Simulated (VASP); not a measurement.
# AgBr (Fm-3m) in VASP: settings compared, part 2 of 3

VASP 6.6.1.

## (3) EvGW0 quasiparticle levels, PBE

Input file POSCAR:

```
AgBr
1.0
    0.0000000000      2.8701500000      2.8701500000
    2.8701500000      0.0000000000      2.8701500000
    2.8701500000      2.8701500000      0.0000000000
Ag Br
1 1
Direct
    0.0000000000      0.0000000000      0.0000000000
    0.5000000000      0.5000000000      0.5000000000
```

Input file INCAR.step1:

```
ALGO     = Normal         # electronic algorithm
EDIFF    = 1E-8           # SCF threshold, eV
ENCUT    = 500            # plane-wave cutoff, eV
GGA      = PE             # functional
ISMEAR   = 0              # smearing method
KPAR     = 4            
LASPH    = T              # aspherical terms in the spheres
LCHARG   = F              # write CHGCAR
LREAL    = F              # projectors in reciprocal space
LWAVE    = T              # write WAVECAR
NELM     = 60             # most SCF steps
PREC     = Accurate       # precision mode
SIGMA    = 0.01           # smearing width, eV
```

Input file INCAR.step2:

```
ALGO     = Exact          # electronic algorithm
EDIFF    = 1E-8           # SCF threshold, eV
ENCUT    = 500            # plane-wave cutoff, eV
GGA      = PE             # functional
ISMEAR   = 0              # smearing method
ISTART   = 1            
KPAR     = 4            
LASPH    = T              # aspherical terms in the spheres
LCHARG   = F              # write CHGCAR
LOPTICS  = T              # frequency-dependent dielectric function
LREAL    = F              # projectors in reciprocal space
LWAVE    = T              # write WAVECAR
NBANDS   = 312            # bands
NELM     = 1              # most SCF steps
PREC     = Accurate       # precision mode
SIGMA    = 0.01           # smearing width, eV
```

Input file INCAR.step3:

```
ALGO     = EVGW0          # electronic algorithm
EDIFF    = 1E-8           # SCF threshold, eV
ENCUT    = 500            # plane-wave cutoff, eV
ENCUTGW  = 200            # cutoff of the response function
GGA      = PE             # functional
ISMEAR   = 0              # smearing method
ISTART   = 1            
KPAR     = 4            
LASPH    = T              # aspherical terms in the spheres
LCHARG   = F              # write CHGCAR
LREAL    = F              # projectors in reciprocal space
LWAVE    = F              # write WAVECAR
NBANDS   = 312            # bands
NBANDSGW = 17           
NELMGW   = 4            
NOMEGA   = 50             # frequency points
PREC     = Accurate       # precision mode
PRECFOCK = Fast         
SIGMA    = 0.01           # smearing width, eV
```

Input file KPOINTS:

```
k-points
0
Gamma
  4 4 4
```

Potentials or basis: VASP PAW PBE potentials, release 64 (Ag_GW, Br_GW).

Run with:

```console
$ cat potpaw_PBE.64/Ag_GW/POTCAR potpaw_PBE.64/Br_GW/POTCAR > POTCAR
$ cp INCAR.step1 INCAR
$ mpirun -np 4 vasp_std > vasp.out
$ cp INCAR.step2 INCAR
$ mpirun -np 4 vasp_std > vasp.out
$ cp INCAR.step3 INCAR
$ mpirun -np 4 vasp_std > vasp.out
```

OUTCAR:

```text
EDIFF = 1E-8
   ENCUT = 500
   ENCUTGW = 200
   GGA = PE
   ISMEAR = 0
   ISTART = 1
   LASPH = T
   LREAL = F
   NELMGW = 4
   PREC = Accurate
   PRECFOCK = Fast

 ion  position               nearest neighbor table
   1  0.000  0.000  0.000-   2 2.87   2 2.87   2 2.87   2 2.87   2 2.87   2 2.87
   2  0.500  0.500  0.500-   1 2.87   1 2.87   1 2.87   1 2.87   1 2.87   1 2.87

  LATTYP: Found a face centered cubic cell.
 ALAT       =     5.7403000000

  Lattice vectors:

 A1 = (   0.0000000000,   2.8701500000,   2.8701500000)
 A2 = (   2.8701500000,   0.0000000000,   2.8701500000)
 A3 = (   2.8701500000,   2.8701500000,   0.0000000000)

Analysis of symmetry for initial positions (statically):
=====================================================================
 Subroutine PRICEL returns:
 Original cell was already a primitive cell.

 Routine SETGRP: Setting up the symmetry group for a
 face centered cubic supercell.

 Subroutine GETGRP returns: Found 48 space group operations
 (whereof 48 operations were pure point group operations)
 out of a pool of 48 trial point group operations.

The static configuration has the point symmetry O_h .

Analysis of symmetry for dynamics (positions and initial velocities):
=====================================================================
 Subroutine PRICEL returns:
 Original cell was already a primitive cell.

 Routine SETGRP: Setting up the symmetry group for a
 face centered cubic supercell.

 Subroutine GETGRP returns: Found 48 space group operations
 (whereof 48 operations were pure point group operations)
 out of a pool of 48 trial point group operations.

The dynamic configuration has the point symmetry O_h .

 Subroutine INISYM returns: Found 48 space group operations
 (whereof 48 operations are pure point group operations),
 and found     1 'primitive' translations

----------------------------------------------------------------------------------------

                                     Primitive cell

  volume of cell :      47.2872

  direct lattice vectors                    reciprocal lattice vectors
     0.000000000  2.870150000  2.870150000    -0.174206923  0.174206923  0.174206923
     2.870150000  0.000000000  2.870150000     0.174206923 -0.174206923  0.174206923
     2.870150000  2.870150000  0.000000000     0.174206923  0.174206923 -0.174206923

  length of vectors
     4.059005056  4.059005056  4.059005056     0.301735242  0.301735242  0.301735242

  position of ions in fractional coordinates (direct lattice)
     0.000000000  0.000000000  0.000000000
     0.500000000  0.500000000  0.500000000

  ion indices of the primitive-cell ions
   primitive index   ion index
                 1           1
                 2           2

----------------------------------------------------------------------------------------

 KPOINTS: k-points

Automatic generation of k-mesh.
 Grid dimensions read from file:
 generate k-points for:    4    4    4

 Generating k-lattice:

  Cartesian coordinates                     Fractional coordinates (reciprocal lattice)
    -0.043551731  0.043551731  0.043551731     0.250000000  0.000000000  0.000000000
     0.043551731 -0.043551731  0.043551731     0.000000000  0.250000000  0.000000000
     0.043551731  0.043551731 -0.043551731     0.000000000  0.000000000  0.250000000

  Length of vectors
     0.075433810  0.075433810  0.075433810

  Shift w.r.t. Gamma in fractional coordinates (k-lattice)
     0.000000000  0.000000000  0.000000000

 Subroutine IBZKPT returns following result:
 ===========================================

 Found      8 irreducible k-points:

 Following reciprocal coordinates:
            Coordinates               Weight
  0.000000  0.000000  0.000000      1.000000
  0.250000  0.000000  0.000000      8.000000
  0.500000  0.000000  0.000000      4.000000
  0.250000  0.250000  0.000000      6.000000
  0.500000  0.250000  0.000000     24.000000
 -0.250000  0.250000  0.000000     12.000000
  0.500000  0.500000  0.000000      3.000000
 -0.250000  0.500000  0.250000      6.000000
   k-points           NKPTS =      8   k-points in BZ     NKDIM =     64   number of bands    NBANDS=    312
   number of dos      NEDOS =    301   number of ions     NIONS =      2
   total plane-waves  NPLWV =  27000
   dimension x,y,z NGX =    30 NGY =   30 NGZ =   30
   dimension x,y,z NGXF=    60 NGYF=   60 NGZF=   60
   ions per type =               1   1
   NGX,Y,Z   is equivalent  to a cutoff of  12.29, 12.29, 12.29 a.u.
   NGXF,Y,Z  is equivalent  to a cutoff of  24.57, 24.57, 24.57 a.u.
 SYSTEM =  unknown system
   PREC   = accura    normal or accurate (medium, high low for compatibility)
   ISTART =      1    job   : 0-new  1-cont  2-samecut
   ICHARG =      0    charge: 1-file 2-atom 10-const
   ISPIN  =      1    spin polarized calculation?
   LNONCOLLINEAR =      F non collinear calculations
   LSORBIT =      F    spin-orbit coupling
   LASPH  =      T    aspherical Exc in radial PAW
   ENCUT  =  500.0 eV  36.75 Ry    6.06 a.u.   7.40  7.40  7.40*2*pi/ulx,y,z
   NELM   =     60;   NELMIN=  2; NELMDL=  0     # of ELM steps
   EDIFF  = 0.1E-07   stopping-criterion for ELM
   LREAL  =      F    real-space projection
   EDIFFG = 0.1E-06   stopping-criterion for IOM
   NSW    =      0    number of steps for IOM
   IBRION =     -1    ionic relax: 0-MD 1-quasi-New 2-CG
   NFREE  =      0    steps in history (QN), initial steepest desc. (CG)
   ISIF   =      0    stress and relaxation
   ISYM   =      3    0-nonsym 1-usesym 2-fastsym
   POTIM  = 0.5000    time-step for ionic-motion
   TEBEG  =    0.0;   TEEND  =   0.0 temperature during run
   PSTRESS=    0.0 pullay stress
   NELECT =      18.0000    total number of electrons
   NUPDOWN=      -1.0000    fix difference up-down
   EMIN   =  10.00;   EMAX   =-10.00  energy-range for DOS
   EFERMI =   0.00;   METHOD = LEGACY
   ISMEAR =     0;   SIGMA  =   0.01  broadening in eV -4-tet -1-fermi 0-gaus
   EFERMI_NEDOS =   21; number of points for ismear=-14 and -15
   IALGO  =     38    algorithm
   IMIX   =      4    mixing-type and parameters
     AMIX     =   0.40;   BMIX     =  1.00
     AMIX_MAG =   1.60;   BMIX_MAG =  1.00
  volume/ion in A,a.u.               =      23.64       159.55
  Fermi-wavevector in a.u.,A,eV,Ry     =   1.186454  2.242074 19.152570  1.407674
  Thomas-Fermi vector in A             =   2.322627
   LORBIT       =      0    0 simple, 1 ext, 2 COOP (PROOUT), +10 PAW based schemes
   GGA     = PE    functional components
   LHFCALC =     T    Hartree Fock is set to
   PRECFOCK=fast      Normal, Fast or Accurate (Low or Medium for compatibility)
   ENCUT4O =  -1.0   cutoff for four orbital integrals eV
   NKREDX  =     1    reduce k-point grid by
   NKREDY  =     1    reduce k-point grid by
   NKREDZ  =     1    reduce k-point grid by
   AEXX    =    1.0000 exact exchange contribution
   HFSCREEN=    0.0000 screening length (either q_TF or 0.3 A-1)
   HFSCREENC=   0.0000 screening length for correlation (either q_TF or 0.3 A-1)
   ENCUTFOCK=  -1.0 apply spherical cutoff to Coloumb kernel
   IVDW    =     0    specifies the selected vdW correction
   LEPSILON=     F    determine dielectric tensor
   LRPA    =     F    only Hartree local field effects (RPA)
   LRPAFORCE           =     F    calculate RPA forces
   ENCUTGW             = 200.0    cutoff for response function in eV
   ENCUTGWSOFT         = 160.0    soft cutoff for Coulomb kernel in GW response function in eV
   ENCUTLF             =  -1.0    cutoff for local field effects
   NELMGW              =     4    number of iterations in solving QP/BSE equation
   NELMHF              =     1    number of iterations in the inner HF iteration
   NKREDLFX            =     1    NKREDLFY  =   1   NKREDLFZ  =   1
 non-spin polarized calculation
 Gauss-broadening in eV      SIGMA  =   0.01
  energy-cutoff  :      500.00
  volume of cell :       47.29
 maximum number of plane-waves:      1243
 NGX is ok and might be reduce to    30
  NGX = 16; NGY = 16; NGZ = 16
   NGX = 15   NGY = 15   NGZ = 15
 maximum number of plane-waves:       308

 QP shifts <psi_nk| G(iteration)W_0 |psi_nk>: iteration 1
 for sc-GW calculations column KS-energies equals QP-energies in previous step
 and V_xc(KS)=  KS-energies - (<T + V_ion + V_H > + <T+V_H+V_ion>^1  + <V_x>^1)

 k-point   1 :       0.0000    0.0000    0.0000
  band No.  KS-energies  QP-energies   sigma(KS)   V_xc(KS)     V^pw_x(r,r')   Z            occupation Imag(sigma)

      1     -11.3857     -12.2626     -14.9742     -13.6581     -21.9578       0.6663       2.0000       0.8587
      2       0.8799      -0.7247     -16.6702     -14.3916     -21.1616       0.7042       2.0000       0.1995
      3       0.8799      -0.7247     -16.6702     -14.3916     -21.1616       0.7042       2.0000       0.1995
      4       0.8799      -0.7247     -16.6702     -14.3916     -21.1616       0.7042       2.0000       0.1995
      5       0.8799      -0.7247     -16.6702     -14.3916     -21.1616       0.7042       2.0000       0.1995
      6       0.8799      -0.7247     -16.6702     -14.3916     -21.1616       0.7042       2.0000       0.1995
[... 9 lines left out ...]
     16      15.4622      15.6478      -9.3378      -9.5836      -3.2769       0.7554       0.0000      -0.4766
     17      15.4622      15.6478      -9.3378      -9.5836      -3.2769       0.7554       0.0000      -0.4766
[... 640 lines left out ...]
      1     -12.1480     -12.1778     -15.4506       3.2580     -22.2272       0.6686       2.0000       0.6695
      2      -2.2938      -2.3182     -14.6080      12.2794     -18.2812       0.7021       2.0000       0.0579
      3      -1.9348      -1.9565     -13.5921      11.6272     -16.6910       0.7227       2.0000      -0.0031
      4      -1.9348      -1.9565     -13.5921      11.6272     -16.6910       0.7227       2.0000      -0.0031
      5      -0.8736      -0.9009     -17.0150      16.1029     -21.5779       0.7084       2.0000       0.1931
      6      -0.7788      -0.8030     -17.0314      16.2181     -21.7117       0.7030       2.0000       0.2153
[... 9 lines left out ...]
     16      16.7274      16.7267      -9.6705      26.3971      -3.8645       0.7829       0.0000      -0.5438
     17      18.8166      18.8157     -10.1003      28.9158      -4.3076       0.7788       0.0000      -0.5467
```

Run time: 5.3 min. Hardware: 4 MPI ranks of Intel Xeon Platinum 8488C (Sapphire Rapids), shared host; peak memory 0.69 GiB.

What came out:

- Band gap on the k mesh, mean-field level: 0.66 eV, indirect (least direct gap 2.58 eV)
- Quasiparticle gap: 2.22 eV
- Least direct quasiparticle gap: 4.00 eV

Mean-field levels at points of the mesh, in eV from the valence-band top:
| k point | band 5 | band 6 | band 7 | band 8 | band 9 | band 10 | band 11 | band 12 | band 13 |
| --- | --- | --- | --- | --- | --- | --- | --- | --- | --- |
| (0.00, 0.00, 0.00) | -2.81 | -2.81 | -1.93 | -1.93 | -1.93 | 0.66 | 9.91 | 9.91 | 9.91 |
| (0.50, 0.00, 0.00) | -2.50 | -2.50 | -2.16 | 0.00 | 0.00 | 3.72 | 6.59 | 6.76 | 6.76 |
| (0.50, 0.50, 0.00) | -2.84 | -2.65 | -2.40 | -2.40 | -2.30 | 1.59 | 7.05 | 9.06 | 11.03 |

Quasiparticle gap after each update of the energies (eV): 1.92, 2.16, 2.21, 2.22

Caveat: the k mesh is coarse (spacing up to 0.47 Å⁻¹), so the values aren't converged; screening cutoff and mesh are small and nothing is extrapolated, so the quasiparticle values aren't converged. A k mesh can miss the band edges.

## (4) G0W0 quasiparticle levels, LDA

POSCAR is that of step 3.

Input file INCAR.step1:

```
SYSTEM = AgBr
ALGO = Normal ; EDIFF = 1E-8
ENCUT = 500 ; ISMEAR = 0
KPAR = 4 ; LASPH = .TRUE.
LCHARG = .FALSE. ; LREAL = .FALSE.
LWAVE = .TRUE. ; NELM = 100
PREC = Accurate ; SIGMA = 0.01
```

Input file INCAR.step2:

```
SYSTEM = AgBr
ALGO = Exact ; EDIFF = 1E-8
ENCUT = 500 ; ISMEAR = 0
ISTART = 1 ; KPAR = 4
LASPH = .TRUE. ; LCHARG = .FALSE.
LOPTICS = .TRUE. ; LREAL = .FALSE.
LWAVE = .TRUE. ; NBANDS = 312
NELM = 1 ; PREC = Accurate
SIGMA = 0.01
```

Input file INCAR.step3:

```
SYSTEM = AgBr
ALGO = EVGW0 ; EDIFF = 1E-8
ENCUT = 500 ; ENCUTGW = 200
ISMEAR = 0 ; ISTART = 1
KPAR = 4 ; LASPH = .TRUE.
LCHARG = .FALSE. ; LREAL = .FALSE.
LWAVE = .FALSE. ; NBANDS = 312
NBANDSGW = 17 ; NELMGW = 1
NOMEGA = 50 ; PREC = Accurate
PRECFOCK = Fast ; SIGMA = 0.01
```

Input file KPOINTS:

```
k-points
0
G
  4 4 4
  0 0 0
```

Potentials or basis: VASP PAW LDA potentials, release 64 (Ag_GW, Br_GW).

Run with:

```console
$ cat potpaw_LDA.64/Ag_GW/POTCAR potpaw_LDA.64/Br_GW/POTCAR > POTCAR
$ cp INCAR.step1 INCAR
$ mpirun -np 4 vasp_std > vasp.out
$ cp INCAR.step2 INCAR
$ mpirun -np 4 vasp_std > vasp.out
$ cp INCAR.step3 INCAR
$ mpirun -np 4 vasp_std > vasp.out
```

OUTCAR:

```text
SYSTEM = AgBr
   EDIFF = 1E-8
   ENCUT = 500
   ENCUTGW = 200
   ISMEAR = 0
   ISTART = 1
   LASPH = .TRUE.
   LREAL = .FALSE.
   NELMGW = 1
   PREC = Accurate
   PRECFOCK = Fast

 ion  position               nearest neighbor table
   1  0.000  0.000  0.000-   2 2.87   2 2.87   2 2.87   2 2.87   2 2.87   2 2.87
   2  0.500  0.500  0.500-   1 2.87   1 2.87   1 2.87   1 2.87   1 2.87   1 2.87

  LATTYP: Found a face centered cubic cell.
 ALAT       =     5.7403000000

  Lattice vectors:
[... 154 lines left out ...]
   ENCUTGW             = 200.0    cutoff for response function in eV
   ENCUTGWSOFT         = 160.0    soft cutoff for Coulomb kernel in GW response function in eV
   ENCUTLF             =  -1.0    cutoff for local field effects
   NELMGW              =     1    number of iterations in solving QP/BSE equation
   NELMHF              =     1    number of iterations in the inner HF iteration
   NKREDLFX            =     1    NKREDLFY  =   1   NKREDLFZ  =   1
 non-spin polarized calculation
 Gauss-broadening in eV      SIGMA  =   0.01
  energy-cutoff  :      500.00
  volume of cell :       47.29
 maximum number of plane-waves:      1243
 NGX is ok and might be reduce to    30
  NGX = 16; NGY = 16; NGZ = 16
   NGX = 15   NGY = 15   NGZ = 15
 maximum number of plane-waves:       308

 QP shifts <psi_nk| G(iteration)W_0 |psi_nk>: iteration 1
 for sc-GW calculations column KS-energies equals QP-energies in previous step
 and V_xc(KS)=  KS-energies - (<T + V_ion + V_H > + <T+V_H+V_ion>^1  + <V_x>^1)

 k-point   1 :       0.0000    0.0000    0.0000
  band No.  KS-energies  QP-energies   sigma(KS)   V_xc(KS)     V^pw_x(r,r')   Z            occupation Imag(sigma)

      1     -11.5480     -12.2223     -14.8766     -13.8561     -21.9222       0.6608       2.0000       1.1695
      2       0.6608      -0.8184     -16.5720     -14.4650     -21.0773       0.7021       2.0000       0.3582
      3       0.6608      -0.8184     -16.5720     -14.4650     -21.0773       0.7021       2.0000       0.3582
      4       0.6608      -0.8184     -16.5720     -14.4650     -21.0773       0.7021       2.0000       0.3582
      5       0.6608      -0.8184     -16.5720     -14.4650     -21.0773       0.7021       2.0000       0.3582
      6       0.6608      -0.8184     -16.5720     -14.4650     -21.0773       0.7021       2.0000       0.3582
[... 143 lines left out ...]
      3      -0.4737      -1.4738     -13.5256     -12.1333     -16.6467       0.7183       2.0000       0.2088
      4      -0.4737      -1.4738     -13.5256     -12.1333     -16.6467       0.7183       2.0000       0.2088
      5       1.0841      -0.4552     -17.0365     -14.8612     -21.4983       0.7076       2.0000       0.3454
      6       1.0894      -0.3984     -17.0840     -14.9718     -21.6360       0.7044       2.0000       0.3651
[... 9 lines left out ...]
     16      16.7791      24.5793     -16.9152     -30.0406      -0.3624       0.5943       0.0000      -0.1747
     17      18.3830      18.8132     -10.0294     -10.5853      -4.2511       0.7739       0.0000      -0.5013
```

OUTCAR.step1:

```text
SYSTEM = AgBr
   EDIFF = 1E-8
   ENCUT = 500
   ISMEAR = 0
   LASPH = .TRUE.
   LREAL = .FALSE.
[... 331 lines left out ...]
      0.00000      0.00000      0.00000         0.000000      0.000000      0.000000
      2.87015      2.87015      2.87015        -0.000000     -0.000000     -0.000000
 -----------------------------------------------------------------------------------
    total drift:                               -0.000000      0.000000      0.000000

  FREE ENERGIE OF THE ION-ELECTRON SYSTEM (eV)
  ---------------------------------------------------
  free  energy   TOTEN  =        -6.3402443998 eV

  energy  without entropy=       -6.3402443998  energy(sigma->0) =       -6.34024440
```

It took 4.7 min on 4 MPI ranks of Intel Xeon Platinum 8259CL at 2.50GHz (Skylake/Cascade Lake), shared host; peak memory 0.69 GiB.

What came out:

- Band gap on the k mesh, mean-field level: 0.39 eV, indirect (least direct gap 2.31 eV)
- Quasiparticle gap: 1.90 eV
- Least direct quasiparticle gap: 3.57 eV

Caveat: the k mesh is coarse (spacing up to 0.47 Å⁻¹), so the values aren't converged; screening cutoff and mesh are small and nothing is extrapolated, so the quasiparticle values aren't converged. A k mesh can miss the band edges.

[end of part 2 of 3]

Refining the calculation:

There is a warning in the output of one of the VASP runs behind these results (AgBr, GW on LDA, 4×4×4 mesh):

```
Automatic setting of frequency mesh for GW failed. Frequency mesh
properly not suitable for determining QP energies. Consider
increasing number of kpoints.
```

The frequency grid, with NOMEGA = 50 and OMEGAMAX left to VASP, is too coarse for a Kohn–Sham gap of 0.39 eV. The warning speaks of k-points, but it appears when OMEGAMAX/NOMEGA is more than about half the Kohn–Sham gap, and a denser frequency grid ends it on the same k mesh.

So the calculation was run again with these lines in the INCAR, all else as before:

```
NOMEGA = 176
OMEGAMAX = 30
```

The warning no longer appears. A third run, with NOMEGA = 272, tests whether that is enough.

|  | first run | second run | third run |
| --- | --- | --- | --- |
| quasiparticle gap (eV) | 1.90 | 1.88 | 1.87 |
| least direct quasiparticle gap (eV) | 3.57 | 3.55 | 3.54 |

Here the coarse grid did little harm: the three values of the gap lie within 0.03 eV, and those of the direct gap within 0.03 eV. That could only be known by checking. The k mesh, the bands and the response cutoff are unchanged, so this says nothing about their convergence.

All runs used VASP 6.6.1, the later ones in a build with local bug fixes that don't change this comparison. The second took 272 s on one core of an Intel Xeon 6975P-C, on a shared host.
